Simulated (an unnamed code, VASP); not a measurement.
# Ga2AsP in two plane-wave programs, part 2 of 3

Aim: how closely do two programs agree when they are given the same cell, functional and k mesh? The cell is generated by rule, not measured, and may not be a known phase. The cell is taken from a series of runs on this material, whose earlier steps may have relaxed, scaled, displaced or heated it; both programs get it as it stands.

VASP 6.6.1 and the unnamed code.

So far: Set-up; VASP: zone-centre phonons, LDA.

## 2. VASP: zone-centre phonons, LDA (continued)

Level of this step: LDA; plane waves and PAW (Ga_d, As, P); invented cell (VASP).

OUTCAR, selected parts (step 2):

```text
ion  position               nearest neighbor table
   1  0.000  0.000  0.991-   4 2.35   4 2.35   3 2.41   3 2.41
   2  0.500  0.500  0.509-   4 2.35   4 2.35   3 2.41   3 2.41
   3  0.500  0.000  0.250-   1 2.41   2 2.41   2 2.41   1 2.41
   4  0.000  0.500  0.750-   1 2.35   2 2.35   1 2.35   2 2.35

  LATTYP: Found a simple tetragonal cell.
 ALAT       =     3.8856485140
 C/A-ratio  =     1.4145093914

 Subroutine GETGRP returns: Found  8 space group operations
 (whereof  4 operations were pure point group operations)

The static configuration has the point symmetry C_2v.
 The point group associated with its full space group is D_2d.

 Found     60 irreducible k-points:

   k-points           NKPTS =     60   k-points in BZ     NKDIM =     60   number of bands    NBANDS=     24

   dimension x,y,z NGX =    28 NGY =   28 NGZ =   40
   dimension x,y,z NGXF=    56 NGYF=   56 NGZF=   80

   ENCUT  =  500.0 eV  36.75 Ry    6.06 a.u.   7.08  7.08 10.02*2*pi/ulx,y,z

   NELECT =      36.0000    total number of electrons

 k-points in reciprocal lattice and weights: Automatic mesh
   0.00000000  0.00000000  0.00000000       0.003
   0.12500000  0.00000000  0.00000000       0.010
   0.25000000  0.00000000  0.00000000       0.010
   0.37500000  0.00000000  0.00000000       0.010
   0.50000000  0.00000000  0.00000000       0.005
   0.12500000  0.12500000  0.00000000       0.010
   0.25000000  0.12500000  0.00000000       0.021
   0.37500000  0.12500000  0.00000000       0.021
   0.50000000  0.12500000  0.00000000       0.010
[...]
0.50000000  0.37500000  0.50000000       0.010
   0.50000000  0.50000000  0.50000000       0.003

 average (electrostatic) potential at core
       1 -66.8058       2 -66.8058       3 -52.9915       4 -84.9091

 POSITION                                       TOTAL-FORCE (eV/Angst)
 -----------------------------------------------------------------------------------
      0.00000      0.00000      5.44830         0.000000      0.000000     -0.021589
      1.94282      1.94282      2.79612         0.000000      0.000000      0.021589
      1.94282      0.00000      1.37407         0.000000      0.000000     -0.000000
      0.00000      1.94282      4.12221         0.000000      0.000000      0.000000
 -----------------------------------------------------------------------------------
    total drift:                                0.000000      0.000000     -0.000000

 MACROSCOPIC STATIC DIELECTRIC TENSOR (including local field effects in DFT)
 ------------------------------------------------------
          13.031680     0.000000     0.000000
           0.000000    13.031680     0.000000
           0.000000     0.000000    12.313049
 ------------------------------------------------------

 PIEZOELECTRIC TENSOR (including local field effects)  for field in x, y, z        (C/m^2)
          XX          YY          ZZ          XY          YZ          ZX
  --------------------------------------------------------------------------------
  x     0.00000     0.00000     0.00000     0.00000     0.00000    -0.77962
  y     0.00000     0.00000     0.00000     0.00000     0.77962     0.00000
  z    -0.78443     0.78443     0.00000     0.00000     0.00000     0.00000

 BORN EFFECTIVE CHARGES (including local field effects) (in |e|, cummulative output)
 ---------------------------------------------------------------------------------
 ion    1
    1     2.10426     0.00000     0.00000
    2     0.00000     2.08824     0.00000
    3     0.00000     0.00000     2.06441
 ion    2
    1     2.08824     0.00000     0.00000
    2     0.00000     2.10426     0.00000
    3     0.00000     0.00000     2.06441
 ion    3
    1    -1.89161     0.00000     0.00000
    2     0.00000    -1.89161     0.00000
    3     0.00000     0.00000    -2.01864
 ion    4
    1    -2.30089     0.00000     0.00000
    2     0.00000    -2.30089     0.00000
    3     0.00000     0.00000    -2.11019

 Eigenvectors and eigenvalues of the dynamical matrix
 ----------------------------------------------------

   1 f  =   10.565961 THz    66.387889 2PiTHz  352.442510 cm-1    43.697282 meV
             X         Y         Z           dx          dy          dz
      0.000000  0.000000  5.448305     0.047866    0.424038   -0.000000
      1.942824  1.942824  2.796125     0.269968    0.075183   -0.000000
      1.942824  0.000000  1.374072    -0.010622   -0.016684    0.000000
      0.000000  1.942824  4.122215    -0.461671   -0.725145    0.000000

   2 f  =   10.565961 THz    66.387889 2PiTHz  352.442510 cm-1    43.697282 meV
             X         Y         Z           dx          dy          dz
      0.000000  0.000000  5.448305     0.075183   -0.269968    0.000000
      1.942824  1.942824  2.796125     0.424038   -0.047866   -0.000000
      1.942824  0.000000  1.374072    -0.016684    0.010622    0.000000
      0.000000  1.942824  4.122215    -0.725145    0.461671    0.000000

   3 f  =   10.555316 THz    66.321007 2PiTHz  352.087446 cm-1    43.653260 meV
             X         Y         Z           dx          dy          dz
      0.000000  0.000000  5.448305    -0.000000   -0.000000   -0.307075
      1.942824  1.942824  2.796125    -0.000000   -0.000000   -0.307075
      1.942824  0.000000  1.374072     0.000000    0.000000    0.013448
      0.000000  1.942824  4.122215     0.000000    0.000000    0.900683

   4 f  =    8.113116 THz    50.976213 2PiTHz  270.624430 cm-1    33.553138 meV
             X         Y         Z           dx          dy          dz
      0.000000  0.000000  5.448305     0.176939    0.003113    0.000000
      1.942824  1.942824  2.796125    -0.000826   -0.666611   -0.000000
      1.942824  0.000000  1.374072    -0.184445    0.694887    0.000000
      0.000000  1.942824  4.122215     0.022106   -0.083281   -0.000000

   5 f  =    8.113116 THz    50.976213 2PiTHz  270.624430 cm-1    33.553138 meV
             X         Y         Z           dx          dy          dz
      0.000000  0.000000  5.448305     0.666611   -0.000826    0.000000
      1.942824  1.942824  2.796125    -0.003113    0.176939    0.000000
      1.942824  0.000000  1.374072    -0.694887   -0.184445   -0.000000
      0.000000  1.942824  4.122215     0.083281    0.022106    0.000000

   6 f  =    7.700553 THz    48.384001 2PiTHz  256.862797 cm-1    31.846914 meV
             X         Y         Z           dx          dy          dz
      0.000000  0.000000  5.448305    -0.000000    0.000000    0.348543
      1.942824  1.942824  2.796125     0.000000   -0.000000    0.348543
      1.942824  0.000000  1.374072     0.000000    0.000000   -0.833357
      0.000000  1.942824  4.122215    -0.000000   -0.000000    0.250104

   7 f  =    7.321355 THz    46.001429 2PiTHz  244.214108 cm-1    30.278677 meV
             X         Y         Z           dx          dy          dz
      0.000000  0.000000  5.448305    -0.000000    0.000000    0.707107
      1.942824  1.942824  2.796125     0.000000    0.000000   -0.707107
      1.942824  0.000000  1.374072    -0.000000   -0.000000    0.000000
      0.000000  1.942824  4.122215    -0.000000   -0.000000    0.000000

   8 f  =    2.580917 THz    16.216378 2PiTHz   86.090114 cm-1    10.673809 meV
             X         Y         Z           dx          dy          dz
      0.000000  0.000000  5.448305    -0.217460    0.607084    0.000000
      1.942824  1.942824  2.796125     0.307980   -0.428653    0.000000
      1.942824  0.000000  1.374072    -0.190583   -0.375674    0.000000
      0.000000  1.942824  4.122215     0.161934    0.319201    0.000000

   9 f  =    2.580917 THz    16.216378 2PiTHz   86.090114 cm-1    10.673809 meV
             X         Y         Z           dx          dy          dz
      0.000000  0.000000  5.448305    -0.428653   -0.307980   -0.000000
      1.942824  1.942824  2.796125     0.607084    0.217460   -0.000000
      1.942824  0.000000  1.374072    -0.375674    0.190583   -0.000000
      0.000000  1.942824  4.122215     0.319201   -0.161934   -0.000000

  10 f/i=    0.000708 THz     0.004449 2PiTHz    0.023619 cm-1     0.002928 meV
             X         Y         Z           dx          dy          dz
      0.000000  0.000000  5.448305    -0.000000    0.000000    0.533126
      1.942824  1.942824  2.796125    -0.000000    0.000000    0.533126
      1.942824  0.000000  1.374072    -0.000000    0.000000    0.552571
      0.000000  1.942824  4.122215    -0.000000    0.000000    0.355273

  11 f/i=    0.011362 THz     0.071389 2PiTHz    0.378991 cm-1     0.046989 meV
             X         Y         Z           dx          dy          dz
      0.000000  0.000000  5.448305    -0.415710   -0.334603    0.000000
      1.942824  1.942824  2.796125    -0.414652   -0.335457    0.000000
      1.942824  0.000000  1.374072    -0.429978   -0.346970    0.000000
      0.000000  1.942824  4.122215    -0.275681   -0.222461    0.000000

  12 f/i=    0.011362 THz     0.071389 2PiTHz    0.378991 cm-1     0.046989 meV
             X         Y         Z           dx          dy          dz
      0.000000  0.000000  5.448305    -0.335457    0.414652   -0.000000
      1.942824  1.942824  2.796125    -0.334603    0.415710   -0.000000
      1.942824  0.000000  1.374072    -0.346970    0.429978   -0.000000
      0.000000  1.942824  4.122215    -0.222461    0.275681   -0.000000

 MACROSCOPIC STATIC DIELECTRIC TENSOR IONIC CONTRIBUTION
 ------------------------------------------------------
           1.938306     0.000000     0.000000
           0.000000     1.938306    -0.000000
           0.000000    -0.000000     1.843334
 ------------------------------------------------------

 ELASTIC MODULI CONTR FROM IONIC RELAXATION (kBar)
 Direction    XX          YY          ZZ          XY          YZ          ZX
 --------------------------------------------------------------------------------
 XX        -235.8332    235.1412     -0.7778      0.0000     -0.0000      0.0000
 YY         235.1412   -235.8332     -0.7778      0.0000      0.0000     -0.0000
 ZZ          -0.7778     -0.7778     -1.7484      0.0000     -0.0000     -0.0000
 XY           0.0000      0.0000      0.0000      0.0000      0.0000      0.0000
 YZ          -0.0000      0.0000     -0.0000      0.0000   -205.2117      0.0000
 ZX           0.0000     -0.0000     -0.0000      0.0000      0.0000   -242.0950
 --------------------------------------------------------------------------------

 PIEZOELECTRIC TENSOR IONIC CONTR  for field in x, y, z        (C/m^2)
          XX          YY          ZZ          XY          YZ          ZX
  --------------------------------------------------------------------------------
  x     0.00000    -0.00000     0.00000     0.00000    -0.00000     0.62165
  y    -0.00000     0.00000     0.00000     0.00000    -0.57083     0.00000
  z     0.61746    -0.61746    -0.00000     0.00000     0.00000    -0.00000
```

## Rerun: too coarse a k mesh for the dielectric tensor

The dielectric tensor of VASP's phonon run of Ga2AsP at LDA with ENCUT = 500 comes from a 8×8×6 mesh. It converges far more slowly with the k mesh than the energy does, because the transitions with the least energy weigh most and often lie in a small part of the zone. VASP doesn't warn of that, so only denser meshes can show it.

The rerun has a denser mesh (without the modes, to save time). Changes to INCAR:

```diff
-IBRION = 8
-KPAR = 2
+KPAR = 1
```

KPOINTS:

```
Automatic mesh
0
Gamma
24 24 18
0 0 0
```

VASP rounds the bands to 32 for these ranks. The runs of the test:

| run | k mesh | ε∞ xx | ε∞ zz | Born charge xx of the first Ga (e) | Born charge xx of the first As (e) |
| --- | --- | --- | --- | --- | --- |
| first run | 8×8×6 | 13.032 | 12.313 | 2.104 | -1.892 |
| the same again | 8×8×6 | 13.032 | 12.313 | 2.104 | -1.892 |
| test | 12×12×9 | 12.061 | 11.901 | 2.061 | -1.843 |
| test | 16×16×12 | 11.887 | 11.840 | 2.056 | -1.837 |
| rerun | 24×24×18 | 11.839 | 11.825 | 2.055 | -1.836 |

The last step of the series changes these results by at most 0.048 in ε∞ and 0.002 e, which is about how well the rerun is converged in this setting. The first run was on 2 MPI ranks of Intel Xeon 6975P-C (Granite Rapids), shared host. The new runs used another build of VASP 6.6.1, on 16 MPI ranks of AMD EPYC (Zen 4) in a virtual machine, shared host.

ε∞ xx goes from 13.032 to 11.839 (-9.1 %), ε∞ zz goes from 12.313 to 11.825 (-4.0 %) and the Born charge xx of the first As goes from -1.892 to -1.836 e (-2.9 %). The new values replace the first ones. Whatever else rests on the first run is still printed as it gave it, and may be off too.

(Continued in part 3 of 3.)

[Lines on the potential files, build, host, timing and source positions are cut from VASP's logs without a mark.]

[Logs are printed without paths, hosts, clocks, repeated set-up lines and the standing remarks that a program may print on its own settings, such as how far it seeks lower states.]

[Hosts, paths, dates, database ids (printed as entryN), source tags and the programs' standing remarks are cut or masked in the printed files.]

[VASP runs that did not converge can be left out without a line of their own.]
